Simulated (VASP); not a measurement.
# Mg2C (I4/mmm) in VASP: notebook

Mg2C is run at these levels: PBE, r2SCAN; tasks: single point.

Program: VASP 6.6.1. These are calculated values, not measurements. Logs are shortened: lines on timing, memory, paths and dates and some standing lists are left out, and cuts for length are marked.

## Step 1: The cell of the first run

It takes space group I4/mmm (No. 139, tetragonal). Conventional cell: a = 3.765 Å, b = 3.765 Å, c = 5.422 Å, α = 90.00°, β = 90.00°, γ = 90.00°. Within 3.1 Å of C (site symmetry 4/mmm) lie 8 Mg at 2.32 Å. Within 3.1 Å of Mg (site symmetry -4m2) lie 4 C at 2.32 Å and 6 Mg at 2.66 to 2.71 Å.

## Step 2: Single point, PBE (epitaxial xy strain -1.8%)

Contents of INCAR:

```
ALGO = Normal ; EDIFF = 1E-6
ENCUT = 520 ; GGA = PE
ISIF = 2 ; ISMEAR = -1
LASPH = True ; LCHARG = False
LREAL = False ; LWAVE = False
NBANDS = 11 ; NELM = 100
PREC = Accurate ; SIGMA = 0.02
```

Contents of KPOINTS:

```
k-points
0
Gamma
  8 8 8
```

Contents of POSCAR:

```
Mg2C
1.0
    0.0000000000      2.6624167453      2.7109105964
    2.6624167453      0.0000000000      2.7109105964
    2.6624167453      2.6624167453      0.0000000000
C Mg
1 2
Direct
    0.0000000000      0.0000000000      0.0000000000
    0.2500000000      0.2500000000      0.2500000000
    0.7500000000      0.7500000000      0.7500000000
```

Potentials or basis: VASP PAW PBE potentials, release 64 (C, Mg).

The run is started by

```sh
$ cat potpaw_PBE.64/C/POTCAR potpaw_PBE.64/Mg/POTCAR > POTCAR
$ mpirun -np 1 vasp_std > vasp.out
```

OUTCAR:

```text
EDIFF = 1E-6
   ENCUT = 520
   GGA = PE
   ISIF = 2
   ISMEAR = -1
   LASPH = True
   LREAL = False
   NELM = 100
   PREC = Accurate

 ion  position               nearest neighbor table
   1  0.000  0.000  0.000-   3 2.32   2 2.32   3 2.32   2 2.32   3 2.32   3 2.32   2 2.32   2 2.32

   2  0.250  0.250  0.250-   1 2.32   1 2.32   1 2.32   1 2.32   3 2.66   3 2.66   3 2.66   3 2.66
                             3 2.71   3 2.71
   3  0.750  0.750  0.750-   1 2.32   1 2.32   1 2.32   1 2.32   2 2.66   2 2.66   2 2.66   2 2.66
                             2 2.71   2 2.71

  LATTYP: Found a body centered tetragonal cell.
 ALAT       =     3.7652258699
 C/A-ratio  =     1.4399723629

  Lattice vectors:

 A1 = (  -2.6624167453,   0.0000000000,   2.7109105964)
 A2 = (   2.6624167453,   0.0000000000,   2.7109105964)
 A3 = (   0.0000000000,   2.6624167453,  -2.7109105964)

Analysis of symmetry for initial positions (statically):
=====================================================================
 Subroutine PRICEL returns:
 Original cell was already a primitive cell.

 Routine SETGRP: Setting up the symmetry group for a
 body centered tetragonal supercell.

 Subroutine GETGRP returns: Found 16 space group operations
 (whereof 16 operations were pure point group operations)
 out of a pool of 16 trial point group operations.

The static configuration has the point symmetry D_4h.

Analysis of symmetry for dynamics (positions and initial velocities):
=====================================================================
 Subroutine PRICEL returns:
 Original cell was already a primitive cell.

 Routine SETGRP: Setting up the symmetry group for a
 body centered tetragonal supercell.

 Subroutine GETGRP returns: Found 16 space group operations
 (whereof 16 operations were pure point group operations)
 out of a pool of 16 trial point group operations.

The dynamic configuration has the point symmetry D_4h.

 Subroutine INISYM returns: Found 16 space group operations
 (whereof 16 operations are pure point group operations),
 and found     1 'primitive' translations

----------------------------------------------------------------------------------------

                                     Primitive cell

  volume of cell :      38.4324

  direct lattice vectors                    reciprocal lattice vectors
     0.000000000  2.662416745  2.710910596    -0.187799300  0.187799300  0.184439871
     2.662416745  0.000000000  2.710910596     0.187799300 -0.187799300  0.184439871
     2.662416745  2.662416745  0.000000000     0.187799300  0.187799300 -0.184439871

  length of vectors
     3.799670931  3.799670931  3.765225870     0.323349996  0.323349996  0.323349996

  position of ions in fractional coordinates (direct lattice)
     0.000000000  0.000000000  0.000000000
     0.250000000  0.250000000  0.250000000
     0.750000000  0.750000000  0.750000000

  ion indices of the primitive-cell ions
   primitive index   ion index
                 1           1
                 2           2
                 3           3

----------------------------------------------------------------------------------------

 KPOINTS: k-points

Automatic generation of k-mesh.
 Grid dimensions read from file:
 generate k-points for:    8    8    8

 Generating k-lattice:

  Cartesian coordinates                     Fractional coordinates (reciprocal lattice)
    -0.023474912  0.023474912  0.023054984     0.125000000  0.000000000  0.000000000
     0.023474912 -0.023474912  0.023054984     0.000000000  0.125000000  0.000000000
     0.023474912  0.023474912 -0.023054984     0.000000000  0.000000000  0.125000000

  Length of vectors
     0.040418749  0.040418749  0.040418749

  Shift w.r.t. Gamma in fractional coordinates (k-lattice)
     0.000000000  0.000000000  0.000000000

 Subroutine IBZKPT returns following result:
 ===========================================

 Found     59 irreducible k-points:

 Following reciprocal coordinates:
            Coordinates               Weight
  0.000000  0.000000  0.000000      1.000000
  0.125000  0.000000  0.000000      8.000000
  0.250000  0.000000  0.000000      8.000000
  0.375000 -0.000000  0.000000      8.000000
  0.500000  0.000000  0.000000      4.000000
  0.125000  0.125000  0.000000      2.000000
[... 16 lines left out ...]
  0.250000  0.000000  0.125000     16.000000
  0.375000 -0.000000  0.125000     16.000000
 [... further k-points ...]
   k-points           NKPTS =     59   k-points in BZ     NKDIM =     59   number of bands    NBANDS=     11
   number of dos      NEDOS =    301   number of ions     NIONS =      3
   total plane-waves  NPLWV =  21952
   dimension x,y,z NGX =    28 NGY =   28 NGZ =   28
   dimension x,y,z NGXF=    56 NGYF=   56 NGZF=   56
   ions per type =               1   2
   NGX,Y,Z   is equivalent  to a cutoff of  12.25, 12.25, 12.36 a.u.
   NGXF,Y,Z  is equivalent  to a cutoff of  24.50, 24.50, 24.73 a.u.
 SYSTEM =  unknown system
   PREC   = accura    normal or accurate (medium, high low for compatibility)
   ISTART =      0    job   : 0-new  1-cont  2-samecut
   ICHARG =      2    charge: 1-file 2-atom 10-const
   ISPIN  =      1    spin polarized calculation?
   LNONCOLLINEAR =      F non collinear calculations
   LSORBIT =      F    spin-orbit coupling
   LASPH  =      T    aspherical Exc in radial PAW
   ENCUT  =  520.0 eV  38.22 Ry    6.18 a.u.   7.06  7.06  7.00*2*pi/ulx,y,z
   NELM   =    100;   NELMIN=  2; NELMDL= -5     # of ELM steps
   EDIFF  = 0.1E-05   stopping-criterion for ELM
   LREAL  =      F    real-space projection
   EDIFFG = 0.1E-04   stopping-criterion for IOM
   NSW    =      0    number of steps for IOM
   IBRION =     -1    ionic relax: 0-MD 1-quasi-New 2-CG
   NFREE  =      0    steps in history (QN), initial steepest desc. (CG)
   ISIF   =      2    stress and relaxation
   ISYM   =      2    0-nonsym 1-usesym 2-fastsym
   POTIM  = 0.5000    time-step for ionic-motion
   TEBEG  =    0.0;   TEEND  =   0.0 temperature during run
   PSTRESS=    0.0 pullay stress
   NELECT =       8.0000    total number of electrons
   NUPDOWN=      -1.0000    fix difference up-down
   EMIN   =  10.00;   EMAX   =-10.00  energy-range for DOS
   EFERMI =   0.00;   METHOD = LEGACY
   ISMEAR =    -1;   SIGMA  =   0.02  broadening in eV -4-tet -1-fermi 0-gaus
   EFERMI_NEDOS =   21; number of points for ismear=-14 and -15
   IALGO  =     38    algorithm
   IMIX   =      4    mixing-type and parameters
     AMIX     =   0.40;   BMIX     =  1.00
     AMIX_MAG =   1.60;   BMIX_MAG =  1.00
  volume/ion in A,a.u.               =      12.81        86.45
  Fermi-wavevector in a.u.,A,eV,Ry     =   0.970225  1.833459 12.807658  0.941336
  Thomas-Fermi vector in A             =   2.100342
   LORBIT       =      0    0 simple, 1 ext, 2 COOP (PROOUT), +10 PAW based schemes
   GGA     = PE    functional components
   LHFCALC =     F    Hartree Fock is set to
   AEXX    =    0.0000 exact exchange contribution
   IVDW    =     0    specifies the selected vdW correction
   LEPSILON=     F    determine dielectric tensor
   LRPA    =     F    only Hartree local field effects (RPA)
 non-spin polarized calculation
  energy-cutoff  :      520.00
  volume of cell :       38.43
 maximum number of plane-waves:      1046
   NGX = 15   NGY = 15   NGZ = 13

 number of electron       7.9999999 magnetization

 Free energy of the ion-electron system (eV)
  ---------------------------------------------------
  ext. energy  EPLUGINS =         0.00000000
  ---------------------------------------------------
  free energy    TOTEN  =       -11.44063501 eV

  energy without entropy =      -11.44063501  energy(sigma->0) =      -11.44063501

 E-fermi :   4.3497     XC(G=0): -10.0778

 val. band max:        3.9939088303   @ k =   0.0000   0.0000   0.0000
 cond. band min:       4.6845754322   @ k =   0.5000   0.0000   0.5000
 fundamental gap:      0.6906666019
 Fermi energy:         4.3497000284

 k-point     1 :       0.0000    0.0000    0.0000
  band No.  band energies     occupation
      1      -6.8733      2.00000
      2       3.9135      2.00000
      3       3.9939      2.00000
      4       3.9939      2.00000
      5       5.6944      0.00000
      6      10.7659      0.00000
      7      10.7659      0.00000
      8      10.9000      0.00000
      9      13.6240      0.00000
     10      13.9639      0.00000
     11      14.5106      0.00000

 k-point     2 :       0.1250    0.0000    0.0000
  band No.  band energies     occupation
      1      -6.7023      2.00000
      2       2.8279      2.00000
      3       3.8624      2.00000
      4       3.9281      2.00000
      5       6.5728      0.00000
      6      10.6540      0.00000
      7      10.9519      0.00000
      8      11.0224      0.00000
      9      12.6281      0.00000
     10      12.8982      0.00000
     11      14.5590      0.00000

 k-point     3 :       0.2500    0.0000    0.0000
  band No.  band energies     occupation
      1      -6.2268      2.00000
      2       1.1581      2.00000
      3       3.6909      2.00000
      4       3.7853      2.00000
      5       7.3870      0.00000
      6      10.3584      0.00000
      7      10.6277      0.00000
      8      10.6927      0.00000
      9      12.9958      0.00000
     10      13.0156      0.00000
     11      14.3817      0.00000

 k-point     4 :       0.3750   -0.0000    0.0000
  band No.  band energies     occupation
      1      -5.6051      2.00000
      2      -0.2554      2.00000
      3       3.5411      2.00000
      4       3.6609      2.00000
      5       7.6402      0.00000
      6       9.8533      0.00000
      7      10.0703      0.00000
      8      10.1965      0.00000
      9      14.4553      0.00000
     10      14.5628      0.00000
     11      15.1113      0.00000

 k-point     5 :       0.5000    0.0000    0.0000
  band No.  band energies     occupation
      1      -5.2655      2.00000
      2      -0.8690      2.00000
      3       3.4841      2.00000
      4       3.6138      2.00000
      5       7.6753      0.00000
      6       9.6417      0.00000
      7       9.8283      0.00000
      8      10.0116      0.00000
      9      15.6306      0.00000
     10      15.7255      0.00000
     11      15.9908      0.00000
[... 211 lines left out ...]
 k-point    21 :       0.5000    0.5000    0.0000
  band No.  band energies     occupation
      1      -4.7922      2.00000
      2      -0.2432      2.00000
      3       2.5021      2.00000
      4       2.5021      2.00000
      5       4.7483      0.00000
      6       8.4721      0.00000
      7      13.1711      0.00000
      8      13.6827      0.00000
      9      13.6827      0.00000
     10      17.5883      0.00000
     11      18.2542      0.00000

 k-point    22 :       0.1250    0.0000    0.1250
  band No.  band energies     occupation
      1      -6.6431      2.00000
      2       2.8808      2.00000
      3       3.6163      2.00000
      4       3.6874      2.00000
      5       6.8585      0.00000
      6      10.2603      0.00000
      7      11.1761      0.00000
      8      11.3792      0.00000
      9      11.5061      0.00000
     10      14.0150      0.00000
     11      15.1622      0.00000

 k-point    23 :       0.2500    0.0000    0.1250
  band No.  band energies     occupation
      1      -6.2667      2.00000
      2       1.6388      2.00000
      3       3.3889      2.00000
      4       3.5073      2.00000
      5       7.4839      0.00000
      6      10.0540      0.00000
      7      10.3043      0.00000
      8      11.3424      0.00000
      9      12.1216      0.00000
     10      14.0767      0.00000
     11      15.3868      0.00000

 k-point    24 :       0.3750   -0.0000    0.1250
  band No.  band energies     occupation
      1      -5.6827      2.00000
      2       0.2494      2.00000
      3       3.1935      2.00000
      4       3.2921      2.00000
      5       7.7201      0.00000
      6       9.3942      0.00000
      7      10.6282      0.00000
      8      10.7882      0.00000
      9      13.0052      0.00000
     10      15.2124      0.00000
     11      15.7650      0.00000

 [... further k-points ...]
[... 5 lines left out ...]
  --------------------------------------------------------------------------------------
  -------------------------------------------------------------------------------------
  Total        1.8000398      1.8000398      0.4815412      0.0000000      0.0000000     -0.0000000
  in kB       75.0404512     75.0404512     20.0745939      0.0000000      0.0000000     -0.0000000
  external PRESSURE =      56.7184987 kB  Pullay stress =       0.0000000 kB

 VOLUME and BASIS-vectors are now :
 -----------------------------------------------------------------------------
  energy-cutoff  :      520.00
  volume of cell :       38.43
      direct lattice vectors                 reciprocal lattice vectors
     0.000000000  2.662416745  2.710910596    -0.187799300  0.187799300  0.184439871
     2.662416745  0.000000000  2.710910596     0.187799300 -0.187799300  0.184439871
     2.662416745  2.662416745  0.000000000     0.187799300  0.187799300 -0.184439871

 POSITION                                       TOTAL-FORCE (eV/Angst)
 -----------------------------------------------------------------------------------
      0.00000      0.00000      0.00000        -0.000000     -0.000000     -0.000000
      1.33121      1.33121      1.35546         0.000000      0.000000      0.000000
      3.99363      3.99363      4.06637        -0.000000     -0.000000     -0.000000
 -----------------------------------------------------------------------------------
    total drift:                               -0.000000     -0.000000      0.000000

  FREE ENERGIE OF THE ION-ELECTRON SYSTEM (eV)
  ---------------------------------------------------
  free  energy   TOTEN  =       -11.4406350139 eV

  energy  without entropy=      -11.4406350136  energy(sigma->0) =      -11.44063501
```

Wall time 21 s (1 thread of AMD EPYC 7R43 (Zen 3), shared host); peak memory 0.13 GiB.

Results:

* Free energy: -11.4406 eV
* Pressure: 5.7 GPa
* Band gap on the k mesh: 0.69 eV, indirect (least direct gap 1.70 eV)

Stress tensor (GPa, compression positive):
```
7.50 0.00 0.00
0.00 7.50 0.00
0.00 0.00 2.01
```

Caveat: the cell differs from its parent crystal (epitaxial xy strain -1.8%). A k mesh can miss the band edges.

## Step 3: Single point, r2SCAN (epitaxial xy strain -1.8%)

POSCAR is that of step 2.

Contents of INCAR.step1:

```
SYSTEM = Mg2C
PREC = Accurate
ENCUT = 520
ISMEAR = 0
SIGMA = 0.01
LREAL = .FALSE.
LASPH = .TRUE.
NELM = 80
NBANDS = 11
GGA = PE
ALGO = Normal
EDIFF = 1E-4
LWAVE = .TRUE.
LCHARG = .FALSE.
```

Contents of INCAR.step2:

```
SYSTEM = Mg2C
PREC = Accurate
ENCUT = 520
EDIFF = 1E-6
ISMEAR = 0
SIGMA = 0.01
LREAL = .FALSE.
LASPH = .TRUE.
NELM = 80
ALGO = Normal
ISIF = 2
LWAVE = .FALSE.
LCHARG = .FALSE.
METAGGA = R2SCAN
LMIXTAU = .TRUE.
NBANDS = 11
ISTART = 1
```

Contents of KPOINTS:

```
Automatic mesh
0
G
  8 8 8
  0 0 0
```

Potentials or basis: VASP PAW PBE potentials, release 64 (C, Mg).

The run is started by

```sh
$ cat potpaw_PBE.64/C/POTCAR potpaw_PBE.64/Mg/POTCAR > POTCAR
$ cp INCAR.step1 INCAR
$ mpirun -np 1 vasp_std > vasp.out
$ cp INCAR.step2 INCAR
$ mpirun -np 1 vasp_std > vasp.out
```

Run time: 1.9 min. Hardware: 1 thread of AMD EPYC 7R43 (Zen 3), shared host; peak memory 0.14 GiB.

It converged, with:

- Free energy: -17.7861 eV
- Pressure: 3.4 GPa
- Band gap on the k mesh: 1.07 eV, indirect (least direct gap 2.17 eV)

Stress tensor (GPa, compression positive):
```
 5.39  0.00  0.00
 0.00  5.39  0.00
 0.00  0.00 -0.43
```

Levels at points of the mesh, in eV from the valence-band top:
| k point | band 1 | band 2 | band 3 | band 4 | band 5 | band 6 | band 7 | band 8 |
| --- | --- | --- | --- | --- | --- | --- | --- | --- |
| (0.00, 0.00, 0.00) | -11.46 | -0.08 | 0.00 | 0.00 | 2.17 | 7.38 | 7.38 | 7.52 |
| (0.50, 0.00, 0.00) | -9.87 | -4.93 | -0.52 | -0.39 | 4.27 | 6.15 | 6.34 | 6.75 |
| (0.50, 0.50, 0.00) | -9.40 | -4.29 | -1.53 | -1.53 | 1.13 | 5.13 | 10.14 | 10.58 |
| (0.50, 0.00, 0.50) | -9.35 | -4.12 | -1.68 | -1.64 | 1.07 | 4.87 | 10.25 | 10.39 |

Caveat: the cell differs from its parent crystal (epitaxial xy strain -1.8%); the PAW data sets were made with another functional, which shifts forces and pressure a little. A k mesh can miss the band edges.

(Part 1 of 2 ends here.)
